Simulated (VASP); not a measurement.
# A slab model of a few sheets of WS2, part 3 of 3

How does a few sheets of WS2 behave as a surface?

VASP 6.6.1; r2SCAN, no spin polarisation; plane waves and PAW (S, W).

So far, highest filled level below the vacuum, lower face (eV): step 4 (derived quantities) 5.36.

### Step 5. Slab, other settings: IMIX = 1 and AMIX = 0.4

This step: r2SCAN, no spin polarisation; plane waves and PAW (S, W) (VASP 6.6.1).

The run is repeated with some settings moved, to see what they change.

INCAR

```
SYSTEM = WS2
PREC = Normal
ENCUT = 300
EDIFF = 1E-06
NELM = 120
ISMEAR = 0
SIGMA = 0.05
LREAL = .FALSE.
ALGO = Normal
METAGGA = R2SCAN
LASPH = .TRUE.
NBANDS = 36
LORBIT = 11
LWAVE = .FALSE.
LCHARG = .FALSE.
KPAR = 4
IDIPOL = 3
LDIPOL = .TRUE.
DIPOL = 0.5 0.5 0.5
LVHAR = .TRUE.
LVACPOTAV = .TRUE.
IMIX = 1
AMIX = 0.4
```

POSCAR

```
WS2
1.0
    3.1800000000      0.0000000000      0.0000000000
   -1.5900000000      2.7539607840      0.0000000000
    0.0000000000      0.0000000000     30.6250000000
S W
6 3
Direct
    0.6666666670      0.3333333330      0.7549094508
    0.6666666670      0.3333333330      0.6533364833
    0.3333333330      0.6666666670      0.5507467837
    0.3333333330      0.6666666670      0.4492532163
    0.6666666670      0.3333333330      0.3466635167
    0.6666666670      0.3333333330      0.2450905492
    0.3333333330      0.6666666670      0.7041276066
    0.6666666670      0.3333333330      0.5000000000
    0.3333333330      0.6666666670      0.2958723934
```

KPOINTS

```
Automatic mesh
0
Gamma
9 9 1
0 0 0
```

PAW data sets: S and W (PBE family, release 64).

Run with:

```bash
$ mpirun -np 4 vasp_std
```

The log of the run:

```text
[banner, memory and clock lines left out]
running    4 mpi-ranks, on    1 nodes
 distrk:  each k-point on    1 cores,    4 groups
 distr:  one band on    1 cores,    1 groups

 POSCAR found type information on POSCAR S W
 POSCAR found :  2 types and       9 ions
 [... a notice as in an earlier step ...]

 LDA part: xc-table for (None), standard interpolation
 POSCAR, INCAR and KPOINTS ok, starting setup
 FFT: planning ... GRIDC
 FFT: planning ... GRID_SOFT
 FFT: planning ... GRID
 WAVECAR not read
 entering main loop
       N       E                     dE             d eps       ncg     rms          rms(c)
DAV:   1     0.133785014444E+03    0.13379E+03   -0.17078E+04   864   0.825E+02
DAV:   2    -0.191955408212E+03   -0.32574E+03   -0.31697E+03  1204   0.222E+02
DAV:   3    -0.219677894743E+03   -0.27722E+02   -0.27334E+02  1028   0.706E+01
DAV:   4    -0.220620414254E+03   -0.94252E+00   -0.93833E+00  1276   0.135E+01
DAV:   5    -0.220643736608E+03   -0.23322E-01   -0.23271E-01  1144   0.216E+00    0.486E+01
DAV:   6    -0.210731658192E+03    0.99121E+01   -0.17163E+01  1220   0.173E+01    0.250E+01
DAV:   7    -0.210473064173E+03    0.25859E+00   -0.28233E+00  1220   0.892E+00    0.162E+01
DAV:   8    -0.210425076512E+03    0.47988E-01   -0.28700E-01  1240   0.263E+00    0.932E+00
DAV:   9    -0.210420053678E+03    0.50228E-02   -0.39385E-02  1056   0.100E+00    0.574E+00
DAV:  10    -0.210418986754E+03    0.10669E-02   -0.76527E-03  1152   0.399E-01    0.342E+00
DAV:  11    -0.210419020529E+03   -0.33774E-04   -0.10431E-03  1096   0.168E-01    0.207E+00
DAV:  12    -0.210419058383E+03   -0.37855E-04   -0.45947E-04  1084   0.110E-01    0.125E+00
DAV:  13    -0.210419093017E+03   -0.34634E-04   -0.21274E-04  1052   0.745E-02    0.753E-01
DAV:  14    -0.210419086276E+03    0.67409E-05   -0.10155E-04  1048   0.504E-02    0.454E-01
DAV:  15    -0.210419083161E+03    0.31147E-05   -0.56416E-05  1032   0.385E-02    0.274E-01
DAV:  16    -0.210419089026E+03   -0.58643E-05   -0.36544E-05  1064   0.329E-02    0.165E-01
DAV:  17    -0.210419088492E+03    0.53342E-06   -0.24192E-05  1012   0.278E-02    0.100E-01
DAV:  18    -0.210419074493E+03    0.13999E-04   -0.17007E-05  1080   0.236E-02    0.616E-02
DAV:  19    -0.210419092047E+03   -0.17554E-04   -0.12828E-05  1016   0.213E-02    0.391E-02
DAV:  20    -0.210419098020E+03   -0.59728E-05   -0.10118E-05  1092   0.194E-02    0.266E-02
DAV:  21    -0.210419099012E+03   -0.99234E-06   -0.78290E-06   976   0.174E-02
 [... a notice as in an earlier step ...]

   1 F= -.21041910E+03 E0= -.21041910E+03  d E =-.607180E-16
 [... a notice as in an earlier step ...]
```

Wall time 61 s (4 MPI ranks of AMD EPYC 7R43, shared host); peak memory 0.63 GiB; 4 min of CPU time.

Parts of OUTCAR (step 5):

```text
The static configuration has the point symmetry D_3h.

 Found     12 irreducible k-points:

   NELECT =      54.0000    total number of electrons

 E-fermi :   1.6073

 k-point     1 :       0.0000    0.0000    0.0000
  band No.  band energies     occupation
    ...
     23      -0.9739      2.00000
     24      -0.6543      2.00000
     25       0.5436      2.00000
     26       1.0227      2.00000
     27       1.3363      2.00000
     28       3.8211      0.00000
     29       3.8212      0.00000
     30       3.8809      0.00000
     31       3.8811      0.00000
     32       3.8903      0.00000
    ...

 k-point     2 :       0.1111   -0.0000    0.0000
  band No.  band energies     occupation
    ...
     23      -0.6857      2.00000
     24      -0.3146      2.00000
     25       0.4811      2.00000
     26       0.8194      2.00000
     27       0.9963      2.00000
     28       3.5791      0.00000
     29       3.6626      0.00000
     30       3.7527      0.00000
     31       3.7555      0.00000
     32       3.7691      0.00000
    ...

  Total       -0.7506080     -0.7506080      0.7744085      0.0000000      0.0000000      0.0000000
  in kB       -4.4839713     -4.4839713      4.6261499      0.0000000      0.0000000      0.0000000
  external PRESSURE =      -1.4472642 kB  Pullay stress =       0.0000000 kB

 POSITION                                       TOTAL-FORCE (eV/Angst)
 -----------------------------------------------------------------------------------
      1.59000      0.91799     23.11910         0.000000     -0.000000      0.027132
      1.59000      0.91799     20.00843         0.000000     -0.000000      0.027744
     -0.00000      1.83597     16.86662        -0.000000      0.000000      0.001561
     -0.00000      1.83597     13.75838        -0.000000      0.000000     -0.001561
      1.59000      0.91799     10.61657         0.000000      0.000000     -0.027744
      1.59000      0.91799      7.50590        -0.000000     -0.000000     -0.027132
     -0.00000      1.83597     21.56391        -0.000000      0.000000      0.020482
      1.59000      0.91799     15.31250         0.000000     -0.000000      0.000000
     -0.00000      1.83597      9.06109         0.000000      0.000000     -0.020482
 -----------------------------------------------------------------------------------
    total drift:                               -0.000010      0.000006     -0.000000

  FREE ENERGIE OF THE ION-ELECTRON SYSTEM (eV)
  ---------------------------------------------------
  free  energy   TOTEN  =      -210.4190990123 eV

  energy  without entropy=     -210.4190990123  energy(sigma->0) =     -210.41909901

 total charge
# of ion       s       p       d       tot
------------------------------------------
    1        1.351   2.389   0.000   3.740
    2        1.351   2.390   0.000   3.741
    3        1.352   2.389   0.000   3.741
    4        1.352   2.389   0.000   3.741
    5        1.351   2.390   0.000   3.741
    6        1.351   2.389   0.000   3.740
    7        0.545   0.718   4.326   5.590
    8        0.546   0.719   4.330   5.595
    9        0.545   0.718   4.326   5.590
--------------------------------------------------
tot          9.745  16.492  12.983  39.220

[... 9 parts as in an earlier step ...]

[... 5 further parts left out ...]
```

IMIX and AMIX act on the way to self-consistency or on speed; a fully converged result doesn't depend on them, though slow mixing can meet EDIFF with the stress still off.

This step gave:

| Quantity | Value |
| --- | --- |
| electronic cycles | 21 |
| free energy (TOTEN) | -210.4191 eV |
| Fermi energy | 1.607 eV |
| gap on the k-mesh | 1.307 eV |
| least direct gap on the k-mesh | 1.827 eV |

Settings moved on purpose: IMIX = 1 and AMIX = 0.4.

Against the run that it repeats, NBANDS also differs.

The two runs compared:

| quantity | this run | the run it repeats | difference |
| --- | --- | --- | --- |
| energy at zero smearing (eV) | -210.42 | -210.42 | 7.3e-4 |
| free energy (TOTEN) (eV) | -210.42 | -210.42 | 7.3e-4 |
| Fermi energy (eV) | 1.6073 | 1.6943 | -0.0870 |
| electronic cycles | 21 | 24 | -3 |

The energy stays within 0.1 meV an atom.

### Step 6. What came out

| Quantity | Value |
| --- | --- |
| ionisation potential of the slab | 5.36 eV |

**Reading.** The ionisation potential is 5.36 eV at both faces. The crystal is layered and no dispersion term is used, so the spacing and binding between its layers, and what hangs on them, are unreliable. The atom that ends on top (S) moved inwards by 0.01 Å, counted from the mean of all atoms. Semilocal band edges put the ionisation potential too low and the gap too small. Spin-orbit coupling is left out, which matters for the heavy elements here. The cell in the plane was kept as given and was not relaxed here. The slab has a gap, so the level below the vacuum is counted from the highest filled level.

### Correction: the electronic cycle stopped too early

The electronic cycle of the single point in step 5 ended like this:

```text
DAV:  19    -0.210419092047E+03   -0.17554E-04   -0.12828E-05  1016   0.213E-02    0.391E-02
DAV:  20    -0.210419098020E+03   -0.59728E-05   -0.10118E-05  1092   0.194E-02    0.266E-02
DAV:  21    -0.210419099012E+03   -0.99234E-06   -0.78290E-06   976   0.174E-02
```

It met EDIFF = 1e-06 eV while the density's residual, rms(c) in the last column, was still 0.0027. EDIFF only tests the change in energy from one step to the next, and that can pause while the density is still moving.

Below, "first run" is the single point in step 5. The reruns have a tighter EDIFF, and a lower AMIN, which has no effect with IMIX = 1. Changes from the first run's INCAR to the rerun's:

```diff
-EDIFF = 1E-06
+EDIFF = 1E-08
-NELM = 120
+NELM = 500
+AMIN = 0.01
```

Started by `mpirun -np 4 vasp_std`, the last run ends with:

```text
DAV: 164    -0.210419826666E+03    0.21767E-06   -0.85482E-09   620   0.725E-04    0.404E-04
DAV: 165    -0.210419826389E+03    0.27682E-06   -0.11161E-08   636   0.802E-04    0.402E-04
DAV: 166    -0.210419826386E+03    0.25493E-08   -0.91072E-09   636   0.705E-04
```

The runs side by side:

| run | EDIFF (eV) | last rms(c) | gap (eV) | wall time |
| --- | --- | --- | --- | --- |
| first run | 1e-06 | 2.7e-03 | 1.307 | 61 s on 4 ranks |
| the same again | 1e-06 | 2.7e-03 | 1.307 | 47 s on 4 ranks |
| test | 1e-07 | 7.3e-05 | 1.331 | 2.8 min on 4 ranks |
| rerun | 1e-08 | 4.0e-05 | 1.332 | 4 min on 4 ranks |

The last two rows agree within 0.001 eV, so the tabulated values have converged to about that. The first run was on 4 MPI ranks of AMD EPYC 7R43 (Zen 3), shared host. The later ones used another build of VASP 6.6.1, on AMD EPYC (Zen 4) in virtual machines on shared hosts.

The gap goes from 1.307 to 1.332 eV (+1.9 %). So that run's gap was off because it stopped early, and the new value replaces it.

[Lines on the potential files, build, host, timing and source positions are cut from VASP's logs without a mark.]

[Logs are printed without paths, hosts, clocks, repeated set-up lines and the standing remarks that a program may print on its own settings, such as how far it seeks lower states.]

[Hosts, paths, dates, database ids (printed as entryN), source tags and the programs' standing remarks are cut or masked in the printed files.]

[In band tables of VASP the shares of atoms and orbitals are scaled to a sum of 1 inside the atoms' spheres.]

[Runs that stopped without an error message from VASP are left out.]
